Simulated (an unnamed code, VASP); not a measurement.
## Cross-check of Sb between VASP and the unnamed code

Aim: how closely do two programs agree when they are given the same cell, functional and k mesh? Of the first pair: The structure shown is the start of the unnamed-code relaxation below; VASP solves that cell, so the two are compared at the walk's first step.

Method: plane waves, with VASP 6.6.1 beside it; PBEsol, in the unnamed code.

**1. The structure**

The cell holds 2 atoms: 2 Sb. Cell: a = 4.120 Å, b = 4.120 Å, c = 27.080 Å, α = 90.0°, β = 90.0°, γ = 120.0°. Vacuum lies along c. The height across the vacuum is the one that the program set for its solve, not the one typed.

As a file:

```cif
data_structure
_symmetry_space_group_name_H-M 'P 1'
_symmetry_Int_Tables_number 1
_cell_length_a 4.1200
_cell_length_b 4.1200
_cell_length_c 27.0800
_cell_angle_alpha 90.000
_cell_angle_beta 90.000
_cell_angle_gamma 120.000
_cell_volume 398.08
loop_
_atom_site_label
_atom_site_type_symbol
_atom_site_fract_x
_atom_site_fract_y
_atom_site_fract_z
_atom_site_occupancy
Sb1 Sb 0.33333 0.66667 0.39956 1
Sb2 Sb 0.66667 0.33333 0.33900 1
```

**2. The unnamed code: relaxation, PBEsol**

The unnamed code runs on its default PAW (the set named soft_2) files.

The two programs are compared at the cell with which this relaxation starts, whose forces are those of its first step.

The input, input.yaml:

```yaml
crystal:
  lattice:
    - [4.12, 0.0, 0.0]
    - [-2.06, 3.56802, 0.0]
    - [0.0, 0.0, 20.0]
  atoms:
    - { symbol: Sb, position: [0.333333, 0.666667, 0.541] }
    - { symbol: Sb, position: [0.666667, 0.333333, 0.459] }
  periodic: [true, true, false]
kpoints:
  mp_grid: { grid: [9, 9, 1] }
hamiltonian:
  xc: pbesol
scf:
  occupations: { method: gaussian, width: 0.02 }
output:
  forces: true
  stress: true
  eigenvalues: true
  write_density: true
  write_potential: true
  elf: true
  volumetric_format: npy
relax:
  adjacent_minimum: "off"
  f_tol: 0.005
  max_steps: 80
  cell: { stress_2d_tol: 0.02 }
```

Started as:

```
$ dft run input.yaml --threads 8 --pin off --max-ram 14336MiB --backend cpu --events-out ev --progress --plain --runs-dir out
```

Numbers of over 12 decimals in the logs are rounded to 6 here.

What it wrote:

```text
Warning: crystal.periodic: the lattice vector that does not repeat stood 0.000° off the slab's normal, 20.000 Å along it as the deck builds it. The run solves the slab on a vector along the normal, 27.080 Å long, with every atom where it was (on the deck's vector they left 18.36 Å outside them, and the widest stretch free of ions among them is 1.64 Å). A fractional position that the run reports is one of the run's ce [...]
Warning: the atoms were moved onto the symmetric positions of the space group found under crystal.symmetry.tolerance 1.0e-5 (fractional; no operation is sought that the atoms, as they stand in a round, miss by more than twice it, and no atom is moved by as much as it), and the run uses the moved positions. Before a round's move an operation carried an atom to 4.12e-6 Å from where it should land, the largest such dist [...]
[...]
SCF iter   7: F=—  HF=-12815.796571 eV  |F-HF|=—  |Δ(HF+E_count)|=   1.75e-9  Δρ=1.06e-7  dr2=4.28e-11  ethr=4.89e-12  ⟨swp⟩=3.1  Hψ=470  notcnv=0
SCF iter   8: F=-12815.796571 eV  HF=-12815.796571 eV  |F-HF|=9.09e-12  |Δ(HF+E_count)|=  1.13e-10  Δρ=1.12e-8  dr2=3.51e-13  ethr=1.00e-12  ⟨swp⟩=12.0  Hψ=1551  notcnv=0
SCF 3 converged in 8 iterations: F = -12815.796571 eV  dr2 = 3.51e-13
relax step   3: F+E_penalty+E_count = -12815.79657055 eV  Δ(F+E_penalty+E_count) = -1.117e-2 eV  max|allowed force component| = 3.112e-2 eV/Å  Δτ_max = 0.0117 Å  P = -0.576 N/m  Ω = 394.127 Å³  energy of the carried Pulay correction = +1.270e-4 eV  fix = [c, alpha, beta]  reactions: c -0.000 N/m  (8 SCF iters, accepted)
[...]
relax step   4: F+E_penalty+E_count = -12815.80212597 eV  Δ(F+E_penalty+E_count) = -5.555e-3 eV  max|allowed force component| = 1.728e-1 eV/Å  Δτ_max = 0.0202 Å  P = -0.017 N/m  Ω = 380.975 Å³  energy of the carried Pulay correction = +5.585e-4 eV  fix = [c, alpha, beta]  reactions: c -0.000 N/m  (5 SCF iters, dr2 threshold 2.00e-7 eV, accepted)
[...]
relax step   5: F+E_penalty+E_count = -12815.80399040 eV  Δ(F+E_penalty+E_count) = -1.864e-3 eV  max|allowed force component| = 1.812e-3 eV/Å  Δτ_max = 0.0111 Å  P = +0.015 N/m  Ω = 383.018 Å³  energy of the carried Pulay correction = +4.905e-4 eV  fix = [c, alpha, beta]  reactions: c +0.000 N/m  (5 SCF iters, dr2 threshold 2.00e-7 eV, accepted)
[...]
relax step   6: F+E_penalty+E_count = -12815.80346354 eV  Δ(F+E_penalty+E_count) = +5.269e-4 eV  max|allowed force component| = 1.685e-3 eV/Å  Δτ_max = 0.0000 Å  P = +0.016 N/m  Ω = 383.018 Å³  fix = [c, alpha, beta]  reactions: c +0.000 N/m  stress off target by 1.65e-2 N/m on what of the cell is left free  SCF on the basis re-selected at this cell (its energy is not comparable with the rows above)  (6 SCF iters)
basis re-selected at this cell: Δ(F+E_penalty+E_count) = +5.269e-4 eV, ΔP = +0.002 N/m vs the last step (what re-selecting the basis moved, of the pressure what is left beyond the Pulay correction that the steps carried, after the strain that the cell walked since its last selection, with what the two solves' SCF thresholds leave and, on support functions, any second-order correction that the steps lacked; it is no m [...]
SCF converged after 6 iterations
Free energy (F): -12815.803464 eV
Harris-Foulkes:  -12815.803464 eV  (|F-HF|=2.55e-11)
Internal energy: -12815.803464 eV  (E = F + TS)
E sigma→0 (E₀):  -12815.803464 eV
Fermi energy:    -4.190024 eV
--- Per-component energies (eV) ---
  E_band       = -758.887199
  E_kinetic    = 414.385022
  E_local      = -35934.786039  (includes V_loc(G=0)·N_el)
  E_nonlocal   = 728.220884
  E_hartree    = 17606.624336
  E_xc         = -274.039477
  E_vxc        = -191.909374  (∫ρ·V_xc dr)
  E_paw        = -8999.228178  (= ΣΔE_a)
  E_vpaw       = -988.046423  (= ΣTr[D̂ρ^β])
  E_aug_tail   = -0.000004  (compensation charges beyond the density's cutoff)
  E_ewald      = 13642.356278
  E_core_change = 0.663714  (= ΣΔE_core)
  E_smearing   = -0.000000  (= −TS)
  E_closure    = -0.000000  (closes the sum)
  Σ components = -12815.803464   (vs F -12815.803464, Δ=0.00e0)
--- Forces (eV/Å), atoms counted from 1 ---
  atom   1  Sb    -0.00000000     0.00000000    -0.00168550
  atom   2  Sb     0.00000000    -0.00000000     0.00168550
  max |Σ_I F_I| component: 9.25e-18 eV/Å
--- 2D stress c σ (N/m, compression-positive) ---
        0.016476      -0.000000       0.000000
       -0.000000       0.016476       0.000000
        0.000000       0.000000       0.000000
  P = ½ c Tr σ = 0.0165 N/m
--- Band table (eV; the first three rows and the last of 12) ---
  k-point 0: bands = ["-33.3861", "-33.3861", "-33.3014", "-33.3014", "-33.2591", "-33.1809", "-33.1809", "-33.1439", "-33.0938", "-33.0938", "-16.4206", "-11.2688", "-5.5800", "-4.7646", "-4.7646", "-3.0841", "-1.9433", "-1.9433", "-0.4945"]
  k-point 1: bands = ["-33.3850", "-33.3790", "-33.3007", "-33.2970", "-33.2568", "-33.1839", "-33.1813", "-33.1457", "-33.1021", "-33.0942", "-16.2813", "-11.2498", "-5.9315", "-5.5145", "-5.0731", "-2.6650", "-1.8260 (-1.8260°)", "-1.6567", "-0.3059"]
  k-point 2: bands = ["-33.3823", "-33.3590", "-33.2990", "-33.2845", "-33.2494", "-33.1928", "-33.1834", "-33.1509", "-33.1248", "-33.0953", "-15.8716", "-11.3104", "-7.3518", "-5.6487", "-5.4357", "-3.3821", "-1.2673 (-1.2673°)", "-1.2261", "0.0081"]
  k-point 11: bands = ["-33.3764", "-33.2694", "-33.2681", "-33.2681", "-33.2342", "-33.2342", "-33.2078", "-33.1755", "-33.1755", "-33.1022", "-13.4257", "-13.4257", "-8.5708", "-6.7457", "-6.7457", "-3.4773", "-1.2127", "-1.2127", "1.8261"]
  ° read free of the cell's end (the report's vacuum.weakly_bound_levels)
--- Relaxed structure (5 steps of the walk, 4 accepted, 1 SCFs on fresh bases) ---
  F+E_penalty+E_count = -12815.80346354 eV   max|allowed force component| = 1.685e-3 eV/Å   (the final SCF, on the basis selected at the relaxed cell)
  cell:  # Å, volume = 383.0181 Å³
    - [4.041290, 0, 0]
    - [-2.020645, 3.499860, 0]
    - [0, 0, 27.080000]
  atoms:
    - { symbol: Sb, position: [0.333333, 0.666667, 0.399462] }
    - { symbol: Sb, position: [0.666667, 0.333333, 0.339090] }
```

The job ended after 8.7 s (8 threads of Intel Xeon Platinum 8488C (Sapphire Rapids), shared host).

**3. VASP: single point, PBEsol, start cell, pair 1**

The same cell, functional, mesh and smearing now go to VASP, with its own data sets.

Lines of VASP's logs that name or quote its potential files are left out.

The input, INCAR:

```
SYSTEM = Sb
PREC = Accurate
ENCUT = 400
EDIFF = 1E-06
NELM = 120
ISMEAR = 0
SIGMA = 0.02
LREAL = .FALSE.
ALGO = Normal
GGA = PS
NBANDS = 11
LORBIT = 11
LWAVE = .FALSE.
LCHARG = .FALSE.
ISIF = 2
LDIPOL = .TRUE.
IDIPOL = 3
DIPOL = 0.5 0.5 0.369
LVHAR = .TRUE.
LASPH = .TRUE.
GGA_COMPAT = .FALSE.
EFERMI = MIDGAP
NELMDL = -8
KPAR = 2
```

The input, POSCAR:

```
Sb
1.0
    4.1199970000      0.0000000000      0.0000000000
   -2.0599990000      3.5680220000      0.0000000000
    0.0000000000      0.0000000000     27.0800000000
Sb
2
Direct
    0.3333335077      0.6666668535      0.3995568685
    0.6666668752      0.3333334268      0.3389955687
```

The input, KPOINTS:

```
Automatic mesh
0
Gamma
9 9 1
0 0 0
```

PAW data sets: Sb (PBE family, release 64).

Started as:

```
$ mpirun -np 2 vasp_std
```

What it wrote:

```text
[banner, memory and clock lines left out]
running    2 mpi-ranks, on    1 nodes
 distrk:  each k-point on    1 cores,    2 groups
 distr:  one band on    1 cores,    1 groups

 POSCAR found type information on POSCAR Sb
 POSCAR found :  1 types and       2 ions
|                                                                             |
|               ----> ADVICE to this user running VASP <----                  |
|                                                                             |
|     You enforced a specific xc type in the INCAR file but a different       |
|     [... a line on the potential file left out ...]
|     I HOPE YOU KNOW WHAT YOU ARE DOING!                                     |
|                                                                             |

 LDA part: xc-table for (Slater+PW92), standard interpolation
 POSCAR, INCAR and KPOINTS ok, starting setup
 FFT: planning ... GRIDC
 FFT: planning ... GRID_SOFT
 FFT: planning ... GRID
 WAVECAR not read
 entering main loop
       N       E                     dE             d eps       ncg     rms          rms(c)
DAV:   1     0.491424237698E+02    0.49142E+02   -0.21512E+03   264   0.440E+02
DAV:   2    -0.479261636283E+01   -0.53935E+02   -0.49187E+02   420   0.847E+01
DAV:   3    -0.872873167517E+01   -0.39361E+01   -0.39298E+01   385   0.295E+01
DAV:   4    -0.878027710096E+01   -0.51545E-01   -0.51538E-01   337   0.426E+00
DAV:   5    -0.878211010198E+01   -0.18330E-02   -0.18330E-02   384   0.910E-01
DAV:   6    -0.878215152498E+01   -0.41423E-04   -0.41423E-04   363   0.107E-01
DAV:   7    -0.878215225837E+01   -0.73339E-06   -0.73338E-06   384   0.140E-02
DAV:   8    -0.878215228047E+01   -0.22095E-07   -0.22089E-07   269   0.191E-03    0.281E+00
DAV:   9    -0.874266057826E+01    0.39492E-01   -0.15347E-02   309   0.573E-01    0.173E+00
DAV:  10    -0.871716193137E+01    0.25499E-01   -0.38684E-02   306   0.936E-01    0.988E-02
DAV:  11    -0.871721180540E+01   -0.49874E-04   -0.20573E-03   300   0.239E-01    0.356E-02
DAV:  12    -0.871705068897E+01    0.16112E-03   -0.27772E-04   376   0.839E-02    0.201E-02
DAV:  13    -0.871702747105E+01    0.23218E-04   -0.13591E-04   290   0.468E-02    0.120E-02
DAV:  14    -0.871707791742E+01   -0.50446E-04   -0.40058E-05   330   0.235E-02    0.736E-03
DAV:  15    -0.871725490640E+01   -0.17699E-03   -0.27843E-05   317   0.225E-02    0.303E-03
DAV:  16    -0.871731039404E+01   -0.55488E-04   -0.25728E-06   361   0.624E-03    0.162E-03
DAV:  17    -0.871733827369E+01   -0.27880E-04   -0.20701E-06   315   0.509E-03    0.868E-04
DAV:  18    -0.871736069601E+01   -0.22422E-04   -0.18462E-06   339   0.327E-03    0.513E-04
DAV:  19    -0.871737313407E+01   -0.12438E-04   -0.34039E-07   332   0.154E-03    0.275E-04
DAV:  20    -0.871738080743E+01   -0.76734E-05   -0.30522E-07   282   0.125E-03    0.175E-04
DAV:  21    -0.871738186977E+01   -0.10623E-05   -0.12951E-08   263   0.329E-04    0.733E-05
DAV:  22    -0.871738256975E+01   -0.69998E-06   -0.16941E-08   253   0.276E-04
   1 F= -.87173826E+01 E0= -.87173826E+01  d E =0.000000E+00
```

Parts of OUTCAR (step 3):

```text
ion  position               nearest neighbor table
   1  0.333  0.667  0.400-   2 2.89   2 2.89   2 2.89
   2  0.667  0.333  0.339-   1 2.89   1 2.89   1 2.89

  LATTYP: Found a hexagonal cell.
 ALAT       =     4.1199970000
 C/A-ratio  =     6.5728203200

 Subroutine GETGRP returns: Found 12 space group operations
 (whereof  6 operations were pure point group operations)

The static configuration has the point symmetry C_3v.
 The point group associated with its full space group is D_3d.

 Found     12 irreducible k-points:

   k-points           NKPTS =     12   k-points in BZ     NKDIM =     12   number of bands    NBANDS=     11

   dimension x,y,z NGX =    28 NGY =   28 NGZ =  180
   dimension x,y,z NGXF=    56 NGYF=   56 NGZF=  360

   ENCUT  =  400.0 eV  29.40 Ry    5.42 a.u.   6.72  6.72 44.16*2*pi/ulx,y,z

   NELECT =      10.0000    total number of electrons

 k-points in reciprocal lattice and weights: Automatic mesh
   0.00000000  0.00000000  0.00000000       0.012
   0.11111111  0.00000000  0.00000000       0.074
   0.22222222  0.00000000  0.00000000       0.074
   0.33333333  0.00000000  0.00000000       0.074
   0.44444444  0.00000000  0.00000000       0.074
   0.11111111  0.11111111  0.00000000       0.074
   0.22222222  0.11111111  0.00000000       0.148
   0.33333333  0.11111111  0.00000000       0.148
   0.44444444  0.11111111  0.00000000       0.074
   0.22222222  0.22222222  0.00000000       0.074
   0.33333333  0.22222222  0.00000000       0.148
   0.33333333  0.33333333  0.00000000       0.025

 dipolmoment           0.000000      0.000000      0.000002 electrons x Angstroem

 average (electrostatic) potential at core
       1 -95.1274       2 -95.1274

 E-fermi :  -2.5574

 k-point     1 :       0.0000    0.0000    0.0000
  band No.  band energies     occupation
      1     -14.4701      2.00000
      2      -9.4841      2.00000
      3      -3.7495      2.00000
      4      -3.1871      2.00000
      5      -3.1871      2.00000
      6      -1.6725      0.00000
      7      -0.4038      0.00000
      8      -0.4038      0.00000
      9       1.2459      0.00000
     10       1.4921      0.00000
    ...

 k-point     2 :       0.1111    0.0000    0.0000
  band No.  band energies     occupation
      1     -14.3396      2.00000
      2      -9.4848      2.00000
      3      -4.2850      2.00000
      4      -3.6964      2.00000
      5      -3.4705      2.00000
      6      -1.1459      0.00000
      7      -0.3655      0.00000
      8      -0.1344      0.00000
      9       1.4121      0.00000
     10       1.6358      0.00000
    ...

 k-point     3 :       0.2222    0.0000    0.0000
  band No.  band energies     occupation
      1     -13.9562      2.00000
      2      -9.5986      2.00000
      3      -5.5760      2.00000
      4      -4.0060      2.00000
      5      -3.6573      2.00000
      6      -1.7481      0.00000
      7       0.2531      0.00000
      8       0.2875      0.00000
      9       1.7306      0.00000
     10       2.0563      0.00000
    ...

  Total       -0.8251016     -0.8251015     -0.3343435      0.0000001      0.0000000      0.0000000
  in kB       -3.3208168     -3.3208167     -1.3456444      0.0000005      0.0000000      0.0000000
  external PRESSURE =      -2.6624260 kB  Pullay stress =       0.0000000 kB

  energy-cutoff  :      400.00
  volume of cell :      398.08
      direct lattice vectors                 reciprocal lattice vectors
     4.119997000  0.000000000  0.000000000     0.242718623  0.140133699  0.000000000
    -2.059999000  3.568022000  0.000000000     0.000000000  0.280267330  0.000000000
     0.000000000  0.000000000 27.080000000     0.000000000  0.000000000  0.036927622

 POSITION                                       TOTAL-FORCE (eV/Angst)
 -----------------------------------------------------------------------------------
      0.00000      2.37868     10.82000         0.000000      0.000000     -0.200514
      2.06000      1.18934      9.18000        -0.000000     -0.000000      0.200514
 -----------------------------------------------------------------------------------
    total drift:                               -0.000169     -0.000172      0.000059

  FREE ENERGIE OF THE ION-ELECTRON SYSTEM (eV)
  ---------------------------------------------------
  free  energy   TOTEN  =        -8.7173825697 eV

  energy  without entropy=       -8.7173825697  energy(sigma->0) =       -8.71738257

 vacuum level on the upper side and lower side of the slab         1.723         1.723

 total charge
# of ion       s       p       d       tot
------------------------------------------
    1        1.214   1.160   0.026   2.400
    2        1.214   1.160   0.026   2.400
--------------------------------------------------
tot          2.428   2.319   0.052   4.799

[... 3 further parts left out ...]
```

The gap is read on the k-mesh alone, so it is an upper bound where the band edges lie off the mesh. The PAW data sets were made with PBE, which is usual practice but a small mismatch for other functionals.

**4. Comparison**

Known differences besides the potentials themselves: the unnamed code cuts the interaction across the vacuum, VASP repeats the sheet with a dipole correction (LDIPOL); the data sets hold 30 valence electrons in the unnamed code (on its default PAW (the set named soft_2) files) and 10 in VASP; the unnamed code makes its cores anew for this functional, VASP keeps those of its PBE data sets; the unnamed code takes its cutoff from its data sets, VASP runs at 400 eV. Total energies have different zeros and are not compared.

Forces (eV/Å; atoms numbered as in POSCAR):

```csv
atom,"unnamed code x, y, z","VASP x, y, z"
Sb1,"0.000, 0.000, -0.303","0.000, 0.000, -0.201"
Sb2,"0.000, 0.000, 0.303","0.000, 0.000, 0.201"
```

The forces differ by 59 meV/Å r.m.s., which is 51.1 % of the r.m.s. force of 0.116 eV/Å (both taken over all components). Where the cell holds vacuum, a pressure given here is an average over it and none of the material.

**5. Other set-ups**

Further runs change the set-up of one program: the unnamed code's method, potentials or start, or VASP's data sets, cutoff or form of LDA. The table gives that difference for each run.

```csv
run,r.m.s. force difference (meV/Å)
as above,59
VASP with the data sets Sb_d_GW,0.36
```

**6. The unnamed code: relaxation, PBEsol**

This run makes the geometry at which the two programs are then compared.

The structure compared here is the end of the unnamed-code relaxation.

This is the run of step 2 again, met here at its other cell.

**7. VASP: single point, PBEsol, relaxed cell, pair 2**

The same cell, functional, mesh and smearing now go to VASP, with its own data sets.

INCAR is that of step 3.

The input, POSCAR:

```
Sb
1.0
    4.0412897902      0.0000000000      0.0000000000
   -2.0206448951      3.4998596223      0.0000000000
    0.0000000000      0.0000000000     27.0800000000
Sb
2
Direct
    0.3333333333      0.6666666667      0.3994620069
    0.6666666667      0.3333333333      0.3390904303
```

KPOINTS is that of step 3.

Started as:

```
$ mpirun -np 2 vasp_std
```

What it wrote:

```text
[banner, memory and clock lines left out]
running    2 mpi-ranks, on    1 nodes
[...]
[... a notice as in an earlier step ...]

 LDA part: xc-table for (Slater+PW92), standard interpolation
 POSCAR, INCAR and KPOINTS ok, starting setup
[...]
entering main loop
       N       E                     dE             d eps       ncg     rms          rms(c)
DAV:   1     0.512071854624E+02    0.51207E+02   -0.22581E+03   264   0.452E+02
DAV:   2    -0.447940040840E+01   -0.55687E+02   -0.49679E+02   430   0.805E+01
DAV:   3    -0.872820007591E+01   -0.42488E+01   -0.42376E+01   349   0.310E+01
DAV:   4    -0.879970325324E+01   -0.71503E-01   -0.71497E-01   372   0.515E+00
[...]
DAV:  19    -0.873180968523E+01   -0.14244E-04   -0.46358E-07   337   0.174E-03    0.277E-04
DAV:  20    -0.873181727994E+01   -0.75947E-05   -0.31855E-07   279   0.125E-03    0.126E-04
DAV:  21    -0.873181797567E+01   -0.69573E-06   -0.50829E-09   263   0.234E-04
   1 F= -.87318180E+01 E0= -.87318180E+01  d E =0.000000E+00
```

OUTCAR, selected parts (step 7):

```text
  Total        0.0983533      0.0983533      0.1874940      0.0000000      0.0000000     -0.0000000
  in kB        0.4114152      0.4114152      0.7842936      0.0000000      0.0000000     -0.0000000
  external PRESSURE =       0.5357080 kB  Pullay stress =       0.0000000 kB

 POSITION                                       TOTAL-FORCE (eV/Angst)
 -----------------------------------------------------------------------------------
     -0.00000      2.33324     10.81743         0.000000     -0.000000      0.118138
      2.02064      1.16662      9.18257        -0.000000      0.000000     -0.118138
 -----------------------------------------------------------------------------------
    total drift:                                0.000000     -0.000000      0.000040

  FREE ENERGIE OF THE ION-ELECTRON SYSTEM (eV)
  ---------------------------------------------------
  free  energy   TOTEN  =        -8.7318179757 eV

  energy  without entropy=       -8.7318179757  energy(sigma->0) =       -8.73181798

[... 1 part as in an earlier step ...]

[... 2 further parts left out ...]
[key lines of the parts left out:]
E-fermi :  -2.4373
```

The run ends at a pressure of 0.05 GPa, with forces up to 0.12 eV/Å.

(Part 1 of 2 ends here.)

[Lines on the potential files, build, host, timing and source positions are cut from VASP's logs without a mark.]

[Logs are printed without paths, hosts, clocks, repeated set-up lines and the standing remarks that a program may print on its own settings, such as how far it seeks lower states.]

[Hosts, paths, dates, database ids (printed as entryN), source tags and the programs' standing remarks are cut or masked in the printed files.]

[VASP runs that did not converge can be left out without a line of their own.]
